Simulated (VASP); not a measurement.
# CsMgBiO3 in VASP: a series of runs

Runs on CsMgBiO3. Level: PBE. Tasks: single point, molecular dynamics.

Everything below comes from runs of VASP 6.6.1. Logs are shortened: lines on timing, memory, paths and dates and some standing lists are left out, and cuts for length are marked.

## 1. The cell of the first run

The typed cell holds 6 atoms: a = 5.323 Å, b = 5.323 Å, c = 5.323 Å, α = 74.73°, β = 74.73°, γ = 74.73°.

## 2. Single point, PBE

INCAR reads:

```
SYSTEM = CsMgBiO3
PREC = Accurate
ENCUT = 520
EDIFF = 1E-6
ISMEAR = 0
SIGMA = 0.01
LREAL = .FALSE.
LASPH = .TRUE.
NELM = 100
ALGO = Normal
ISIF = 2
LWAVE = .FALSE.
LCHARG = .TRUE.
GGA = PE
LELF = .TRUE.
LVHAR = .TRUE.
NBANDS = 31
```

KPOINTS reads:

```
regular mesh
0
G
  2 2 2
  0 0 0
```

POSCAR reads:

```
CsMgBiO3
1.0
    3.2305168900      1.8651397900      3.7970092100
   -3.2305168900      1.8651397900      3.7970092100
    0.0000000000     -3.7302795900      3.7970092100
Cs Mg Bi O
1 1 1 3
Direct
    0.9164131885      0.9211604164      0.9169309069
    0.3016526637      0.2999869860      0.3036681360
    0.5657468515      0.5643613147      0.5652988354
    0.4988205389      0.9785728674      0.4801975789
    0.4846052627      0.4895478154      0.9849617379
    0.9837737650      0.4802726055      0.5005319561
```

Potentials or basis: VASP PAW PBE potentials, release 64 (Cs_sv, Mg, Bi_d, O).

Run with:

```
cat potpaw_PBE.64/Cs_sv/POTCAR potpaw_PBE.64/Mg/POTCAR potpaw_PBE.64/Bi_d/POTCAR potpaw_PBE.64/O/POTCAR > POTCAR
mpirun -np 1 vasp_std > vasp.out
```

OUTCAR:

```text
SYSTEM = CsMgBiO3
   PREC = Accurate
   ENCUT = 520
   EDIFF = 1E-6
   ISMEAR = 0
   LREAL = .FALSE.
   LASPH = .TRUE.
   NELM = 100
   ISIF = 2
   GGA = PE

 ion  position               nearest neighbor table
   1  0.916  0.921  0.917-
   2  0.302  0.300  0.304-   5 1.89   6 1.90   4 1.91   3 3.00
   3  0.566  0.564  0.565-   4 2.08   6 2.10   5 2.11   2 3.00
   4  0.499  0.979  0.480-   2 1.91   3 2.08
   5  0.485  0.490  0.985-   2 1.89   3 2.11
   6  0.984  0.480  0.501-   2 1.90   3 2.10

  LATTYP: Found a trigonal (rhomboedric) cell.
 ALAT       =     5.3228060977
 COS(alpha) =     0.2632964948

  Lattice vectors:

 A1 = (   3.2305168900,   1.8651397900,   3.7970092100)
 A2 = (  -3.2305168900,   1.8651397900,   3.7970092100)
 A3 = (   0.0000000000,  -3.7302795900,   3.7970092100)

Analysis of symmetry for initial positions (statically):
=====================================================================
 Subroutine PRICEL returns:
 Original cell was already a primitive cell.

 Routine SETGRP: Setting up the symmetry group for a
 trigonal (rhombohedral) supercell.

 Subroutine GETGRP returns: Found  1 space group operations
 (whereof  1 operations were pure point group operations)
 out of a pool of 12 trial point group operations.

The static configuration has the point symmetry C_1 .

Analysis of symmetry for dynamics (positions and initial velocities):
=====================================================================
 Subroutine PRICEL returns:
 Original cell was already a primitive cell.

 Routine SETGRP: Setting up the symmetry group for a
 trigonal (rhombohedral) supercell.

 Subroutine GETGRP returns: Found  1 space group operations
 (whereof  1 operations were pure point group operations)
 out of a pool of 12 trial point group operations.

The dynamic configuration has the point symmetry C_1 .

 Subroutine INISYM returns: Found  1 space group operations
 (whereof  1 operations are pure point group operations),
 and found     1 'primitive' translations

----------------------------------------------------------------------------------------

                                     Primitive cell

  volume of cell :     137.2702

  direct lattice vectors                    reciprocal lattice vectors
     3.230516890  1.865139790  3.797009210     0.154773993  0.089358807  0.087788392
    -3.230516890  1.865139790  3.797009210    -0.154773993  0.089358807  0.087788392
     0.000000000 -3.730279590  3.797009210     0.000000000 -0.178717614  0.087788392

  length of vectors
     5.322806098  5.322806098  5.322806098     0.199115010  0.199115010  0.199115010

  position of ions in fractional coordinates (direct lattice)
     0.916413189  0.921160416  0.916930907
     0.301652664  0.299986986  0.303668136
     0.565746852  0.564361315  0.565298835
     0.498820539  0.978572867  0.480197579
     0.484605263  0.489547815  0.984961738
     0.983773765  0.480272605  0.500531956

  ion indices of the primitive-cell ions
   primitive index   ion index
                 1           1
                 2           2
                 3           3
                 4           4
                 5           5
                 6           6

----------------------------------------------------------------------------------------

 KPOINTS: regular mesh

Automatic generation of k-mesh.
 Grid dimensions read from file:
 generate k-points for:    2    2    2

 Generating k-lattice:

  Cartesian coordinates                     Fractional coordinates (reciprocal lattice)
     0.077386997  0.044679403  0.043894196     0.500000000  0.000000000  0.000000000
    -0.077386997  0.044679403  0.043894196     0.000000000  0.500000000  0.000000000
     0.000000000 -0.089358807  0.043894196     0.000000000  0.000000000  0.500000000

  Length of vectors
     0.099557505  0.099557505  0.099557505

  Shift w.r.t. Gamma in fractional coordinates (k-lattice)
     0.000000000  0.000000000  0.000000000

 Subroutine IBZKPT returns following result:
 ===========================================

 Found      8 irreducible k-points:

 Following reciprocal coordinates:
            Coordinates               Weight
  0.000000  0.000000  0.000000      1.000000
  0.500000  0.000000  0.000000      1.000000
  0.000000  0.500000  0.000000      1.000000
 -0.000000 -0.000000  0.500000      1.000000
  0.500000  0.500000  0.000000      1.000000
  0.500000  0.000000  0.500000      1.000000
  0.000000  0.500000  0.500000      1.000000
  0.500000  0.500000  0.500000      1.000000
   k-points           NKPTS =      8   k-points in BZ     NKDIM =      8   number of bands    NBANDS=     31
   number of dos      NEDOS =    301   number of ions     NIONS =      6
   total plane-waves  NPLWV =  64000
   dimension x,y,z NGX =    40 NGY =   40 NGZ =   40
   dimension x,y,z NGXF=    80 NGYF=   80 NGZF=   80
   ions per type =               1   1   1   3
   NGX,Y,Z   is equivalent  to a cutoff of  12.49, 12.49, 12.49 a.u.
   NGXF,Y,Z  is equivalent  to a cutoff of  24.99, 24.99, 24.99 a.u.
 SYSTEM =  CsMgBiO3
   PREC   = accura    normal or accurate (medium, high low for compatibility)
   ISTART =      0    job   : 0-new  1-cont  2-samecut
   ICHARG =      2    charge: 1-file 2-atom 10-const
   ISPIN  =      1    spin polarized calculation?
   LNONCOLLINEAR =      F non collinear calculations
   LSORBIT =      F    spin-orbit coupling
   LASPH  =      T    aspherical Exc in radial PAW
   ENCUT  =  520.0 eV  38.22 Ry    6.18 a.u.   9.90  9.90  9.90*2*pi/ulx,y,z
   NELM   =    100;   NELMIN=  2; NELMDL= -5     # of ELM steps
   EDIFF  = 0.1E-05   stopping-criterion for ELM
   LREAL  =      F    real-space projection
   EDIFFG = 0.1E-04   stopping-criterion for IOM
   NSW    =      0    number of steps for IOM
   IBRION =     -1    ionic relax: 0-MD 1-quasi-New 2-CG
   NFREE  =      0    steps in history (QN), initial steepest desc. (CG)
   ISIF   =      2    stress and relaxation
   ISYM   =      2    0-nonsym 1-usesym 2-fastsym
   POTIM  = 0.5000    time-step for ionic-motion
   TEBEG  =    0.0;   TEEND  =   0.0 temperature during run
   PSTRESS=    0.0 pullay stress
   NELECT =      44.0000    total number of electrons
   NUPDOWN=      -1.0000    fix difference up-down
   EMIN   =  10.00;   EMAX   =-10.00  energy-range for DOS
   EFERMI =   0.00;   METHOD = LEGACY
   ISMEAR =     0;   SIGMA  =   0.01  broadening in eV -4-tet -1-fermi 0-gaus
   EFERMI_NEDOS =   21; number of points for ismear=-14 and -15
   IALGO  =     38    algorithm
   IMIX   =      4    mixing-type and parameters
     AMIX     =   0.40;   BMIX     =  1.00
     AMIX_MAG =   1.60;   BMIX_MAG =  1.00
  volume/ion in A,a.u.               =      22.88       154.39
  Fermi-wavevector in a.u.,A,eV,Ry     =   1.120384  2.117219 17.078858  1.255261
  Thomas-Fermi vector in A             =   2.257030
   LORBIT       =      0    0 simple, 1 ext, 2 COOP (PROOUT), +10 PAW based schemes
   GGA     = PE    functional components
   LHFCALC =     F    Hartree Fock is set to
   AEXX    =    0.0000 exact exchange contribution
   IVDW    =     0    specifies the selected vdW correction
   LEPSILON=     F    determine dielectric tensor
   LRPA    =     F    only Hartree local field effects (RPA)
 non-spin polarized calculation
 Gauss-broadening in eV      SIGMA  =   0.01
  energy-cutoff  :      520.00
  volume of cell :      137.27
 maximum number of plane-waves:      3698
 NGX is ok and might be reduce to    40
   NGX = 19   NGY = 19   NGZ = 19

 number of electron      44.0000006 magnetization

 Free energy of the ion-electron system (eV)
  ---------------------------------------------------
  ext. energy  EPLUGINS =         0.00000000
  ---------------------------------------------------
  free energy    TOTEN  =       -30.36011531 eV

  energy without entropy =      -30.36011531  energy(sigma->0) =      -30.36011531

 E-fermi :   1.8816     XC(G=0):  -8.4089

 val. band max:        1.7978225325   @ k =   0.5000   0.5000   0.5000
 cond. band min:       4.3080237403   @ k =   0.5000   0.5000   0.5000
 fundamental gap:      2.5102012078
 Fermi energy:         1.8815592140

 k-point     1 :       0.0000    0.0000    0.0000
  band No.  band energies     occupation
      1     -20.5192      2.00000
      2     -20.4999      2.00000
      3     -20.3223      2.00000
      4     -20.2616      2.00000
      5     -20.2558      2.00000
      6     -18.8985      2.00000
[... 23 lines left out ...]
     30       9.3971      0.00000
     31       9.4837      0.00000

 k-point     2 :       0.5000    0.0000    0.0000
  band No.  band energies     occupation
      1     -20.5172      2.00000
      2     -20.4949      2.00000
      3     -20.3224      2.00000
      4     -20.2625      2.00000
      5     -20.2561      2.00000
      6     -18.8827      2.00000
[... 23 lines left out ...]
     30       9.4274      0.00000
     31       9.5963      0.00000

 k-point     3 :       0.0000    0.5000    0.0000
  band No.  band energies     occupation
      1     -20.5125      2.00000
      2     -20.4996      2.00000
      3     -20.3224      2.00000
      4     -20.2621      2.00000
      5     -20.2566      2.00000
      6     -18.8824      2.00000
[... 23 lines left out ...]
     30       9.4620      0.00000
     31       9.6384      0.00000

 k-point     4 :      -0.0000   -0.0000    0.5000
  band No.  band energies     occupation
      1     -20.5183      2.00000
      2     -20.4941      2.00000
      3     -20.3225      2.00000
      4     -20.2620      2.00000
      5     -20.2566      2.00000
      6     -18.8825      2.00000
[... 23 lines left out ...]
     30       9.4300      0.00000
     31       9.6390      0.00000

 k-point     5 :       0.5000    0.5000    0.0000
  band No.  band energies     occupation
      1     -20.5092      2.00000
      2     -20.4947      2.00000
      3     -20.3238      2.00000
      4     -20.2621      2.00000
      5     -20.2572      2.00000
      6     -18.8747      2.00000
[... 23 lines left out ...]
     30       9.4199      0.00000
     31       9.4526      0.00000

 k-point     6 :       0.5000    0.0000    0.5000
  band No.  band energies     occupation
      1     -20.5164      2.00000
      2     -20.4878      2.00000
      3     -20.3240      2.00000
      4     -20.2622      2.00000
      5     -20.2569      2.00000
      6     -18.8751      2.00000
[... 23 lines left out ...]
     30       9.4011      0.00000
     31       9.4467      0.00000

 k-point     7 :       0.0000    0.5000    0.5000
  band No.  band energies     occupation
      1     -20.5116      2.00000
      2     -20.4927      2.00000
      3     -20.3240      2.00000
      4     -20.2633      2.00000
      5     -20.2560      2.00000
      6     -18.8745      2.00000
[... 23 lines left out ...]
     30       9.4304      0.00000
     31       9.4860      0.00000

 k-point     8 :       0.5000    0.5000    0.5000
  band No.  band energies     occupation
      1     -20.5071      2.00000
      2     -20.4878      2.00000
      3     -20.3269      2.00000
      4     -20.2623      2.00000
      5     -20.2565      2.00000
      6     -18.8742      2.00000
[... 23 lines left out ...]
     30       9.9272      0.00000
     31       9.9339      0.00000

------------------------ aborting loop because EDIFF is reached ----------------------------------------

  FORCE on cell =-STRESS in cart. coord.  units (eV):
  Direction    XX          YY          ZZ          XY          YZ          ZX
  --------------------------------------------------------------------------------------
  -------------------------------------------------------------------------------------
  Total        0.1351067      0.1182758      1.7271886     -0.1041556      0.1993940     -0.2287468
  in kB        1.5769253      1.3804799     20.1592349     -1.2156736      2.3272679     -2.6698647
  external PRESSURE =       7.7055467 kB  Pullay stress =       0.0000000 kB

 VOLUME and BASIS-vectors are now :
 -----------------------------------------------------------------------------
  energy-cutoff  :      520.00
  volume of cell :      137.27
      direct lattice vectors                 reciprocal lattice vectors
     3.230516890  1.865139790  3.797009210     0.154773993  0.089358807  0.087788392
    -3.230516890  1.865139790  3.797009210    -0.154773993  0.089358807  0.087788392
     0.000000000 -3.730279590  3.797009210     0.000000000 -0.178717614  0.087788392

 POSITION                                       TOTAL-FORCE (eV/Angst)
 -----------------------------------------------------------------------------------
     -0.01534      0.00692     10.45888         0.043783     -0.027268     -0.061308
      0.00538     -0.01062      3.43746         0.020882     -0.055159     -0.013282
      0.00448     -0.00091      6.43748         0.187508     -0.157897      0.574809
     -1.54985      0.96427      7.43299        -0.005359     -0.042211     -0.069283
     -0.01597     -1.85725      7.43878        -0.052313      0.372796     -0.211958
      1.62657      0.86353      7.45952        -0.194502     -0.090261     -0.218979
 -----------------------------------------------------------------------------------
    total drift:                               -0.000014      0.000174     -0.000803

  FREE ENERGIE OF THE ION-ELECTRON SYSTEM (eV)
  ---------------------------------------------------
  free  energy   TOTEN  =       -30.3601153124 eV

  energy  without entropy=      -30.3601153124  energy(sigma->0) =      -30.36011531
```

It took 19 s on 1 thread of Intel Xeon 6975P-C (Granite Rapids), shared host; peak memory 0.25 GiB.

What came out:

```
Free energy            : -30.3601 eV
Pressure               : 0.8 GPa
Largest force          : 0.625 eV/Å
Band gap on the k mesh : 2.51 eV, direct
```

Forces in eV/Å, atoms in the order of the input:
```
Cs   0.044 -0.027 -0.061
Mg   0.021 -0.055 -0.013
Bi   0.188 -0.158  0.575
O   -0.005 -0.042 -0.069
O   -0.052  0.373 -0.212
O   -0.195 -0.090 -0.219
```

Caveat: the k points lie up to 0.63 Å⁻¹ apart; spin-orbit coupling is left out, which moves the levels of the heavy elements.

## 3. Molecular dynamics, PBE

INCAR reads:

```
PREC = Accurate
ENCUT = 520
EDIFF = 1E-5
ISMEAR = 0
SIGMA = 0.01
LREAL = False
LASPH = True
NELM = 80
ALGO = Normal
ISIF = 2
LWAVE = False
LCHARG = True
GGA = PE
IBRION = 0
NSW = 10
POTIM = 2.0
TEBEG = 500.0
TEEND = 500.0
ISYM = 0
NELMIN = 4
RANDOM_SEED = 463 0 0
MDALGO = 1
ANDERSEN_PROB = 0.0
```

KPOINTS reads:

```
Automatic mesh
0
Gamma
  2 2 2
```

POSCAR reads:

```
CsMgBiO3
1.0
    3.2305168900      1.8651397900      3.7970092100
   -3.2305168900      1.8651397900      3.7970092100
    0.0000000000     -3.7302795900      3.7970092100
Cs Mg Bi O
1 1 1 3
Direct
    0.9172816500      0.9172816500      0.9172816500
    0.3021917400      0.3021917400      0.3021917400
    0.5652985500      0.5652985500      0.5652985500
    0.4913922600      0.9822380200      0.4913922600
    0.4913922600      0.4913922600      0.9822380200
    0.9822380200      0.4913922600      0.4913922600
```

Potentials or basis: VASP PAW PBE potentials, release 64 (Cs_sv, Mg, Bi_d, O).

Run with:

```
cat potpaw_PBE.64/Cs_sv/POTCAR potpaw_PBE.64/Mg/POTCAR potpaw_PBE.64/Bi_d/POTCAR potpaw_PBE.64/O/POTCAR > POTCAR
mpirun -np 1 vasp_std > vasp.out
```

OUTCAR:

```text
PREC = Accurate
   ENCUT = 520
   EDIFF = 1E-5
   ISMEAR = 0
   LREAL = False
   LASPH = True
   NELM = 80
   ISIF = 2
   GGA = PE
   IBRION = 0
   NSW = 10
   POTIM = 2.0
   TEBEG = 500.0
   ISYM = 0
   NELMIN = 4

 ion  position               nearest neighbor table
   1  0.917  0.917  0.917-
   2  0.302  0.302  0.302-   5 1.91   4 1.91   6 1.91   3 3.00
   3  0.565  0.565  0.565-   5 2.10   4 2.10   6 2.10   2 3.00
   4  0.491  0.982  0.491-   2 1.91   3 2.10
   5  0.491  0.491  0.982-   2 1.91   3 2.10
   6  0.982  0.491  0.491-   2 1.91   3 2.10

IMPORTANT INFORMATION: All symmetrisations will be switched off!
NOSYMM: (Re-)initialisation of all symmetry stuff for point group C_1.

----------------------------------------------------------------------------------------

                                     Primitive cell

[... 282 lines left out ...]

 number of electron      44.0000005 magnetization

------------------------ aborting loop because EDIFF is reached ----------------------------------------
[... 95 lines left out ...]
--------------------------------------- Ionic step       10  -------------------------------------------

 number of electron      44.0000004 magnetization

 Free energy of the ion-electron system (eV)
  ---------------------------------------------------
  ext. energy  EPLUGINS =         0.00000000
  ---------------------------------------------------
  free energy    TOTEN  =       -30.19032891 eV

  energy without entropy =      -30.19032891  energy(sigma->0) =      -30.19032891

 E-fermi :   1.9085     XC(G=0):  -8.4266

 val. band max:        1.8286711780   @ k =   0.5000   0.5000   0.5000
 cond. band min:       4.2787904614   @ k =   0.5000   0.5000   0.5000
 fundamental gap:      2.4501192833
 Fermi energy:         1.9084718006

 k-point     1 :       0.0000    0.0000    0.0000
  band No.  band energies     occupation
      1     -20.5473      2.00000
      2     -20.4692      2.00000
      3     -20.3031      2.00000
      4     -20.2792      2.00000
      5     -20.2443      2.00000
      6     -18.8704      2.00000
[... 260 lines left out ...]
  ENERGY OF THE ELECTRON-ION-THERMOSTAT SYSTEM (eV)
  ---------------------------------------------------
% ion-electron   TOTEN  =       -30.190329  see above
  kinetic energy EKIN   =         0.150735
  kin. lattice  EKIN_LAT=         0.000000  (temperature  233.23 K)
  nose potential ES     =         0.000000
  nose kinetic   EPS    =         0.000000
  ---------------------------------------------------
  total energy   ETOTAL =       -30.039594 eV
```

OSZICAR:

```text
N       E                     dE             d eps       ncg     rms          rms(c)
DAV:   1     0.418744681867E+03    0.41874E+03   -0.21411E+04   416   0.163E+03
[... 64 lines left out ...]
      9 T=   240. E= -.30039438E+02 F= -.30194351E+02 E0= -.30194351E+02  EK= 0.15491E+00 SP= 0.00E+00 SK= 0.00E+00
       N       E                     dE             d eps       ncg     rms          rms(c)
DAV:   1    -0.301902741010E+02    0.40772E-02   -0.55278E-03   532   0.169E+00    0.974E-03
DAV:   2    -0.301903301475E+02   -0.56047E-04   -0.57595E-04   422   0.160E-01    0.782E-03
DAV:   3    -0.301903294809E+02    0.66666E-06   -0.46296E-06   330   0.174E-02    0.571E-03
DAV:   4    -0.301903289086E+02    0.57227E-06   -0.21149E-06   234   0.121E-02
     10 T=   233. E= -.30039594E+02 F= -.30190329E+02 E0= -.30190329E+02  EK= 0.15073E+00 SP= 0.00E+00 SK= 0.00E+00
```

Wall time 65 s (1 thread of Intel Xeon 6975P-C (Granite Rapids), shared host); peak memory 0.29 GiB.

The path:
| step | potential energy change (eV) | largest force (eV/Å) | pressure (GPa) | volume (Å³) | temperature (K) |
| --- | --- | --- | --- | --- | --- |
| 1 | 0.0000 | 0.6486 | 0.53 | 137.27 | 495 |
| 2 | 0.0109 | 0.7862 | 0.39 | 137.27 | 479 |
| 3 | 0.0307 | 0.9165 | 0.27 | 137.27 | 448 |
| 4 | 0.0570 | 1.0403 | 0.22 | 137.27 | 408 |
| 5 | 0.0865 | 1.2180 | 0.21 | 137.27 | 363 |
| 6 | 0.1150 | 1.4228 | 0.17 | 137.27 | 319 |
| 7 | 0.1389 | 1.5504 | 0.17 | 137.27 | 282 |
| 8 | 0.1562 | 1.5911 | 0.15 | 137.27 | 255 |
| 9 | 0.1662 | 1.5468 | 0.13 | 137.27 | 240 |
| 10 | 0.1702 | 1.4594 | 0.12 | 137.27 | 233 |

Caveat: the k points lie up to 0.63 Å⁻¹ apart; spin-orbit coupling is left out, which moves the levels of the heavy elements.

(Part 1 of 2 ends here.)
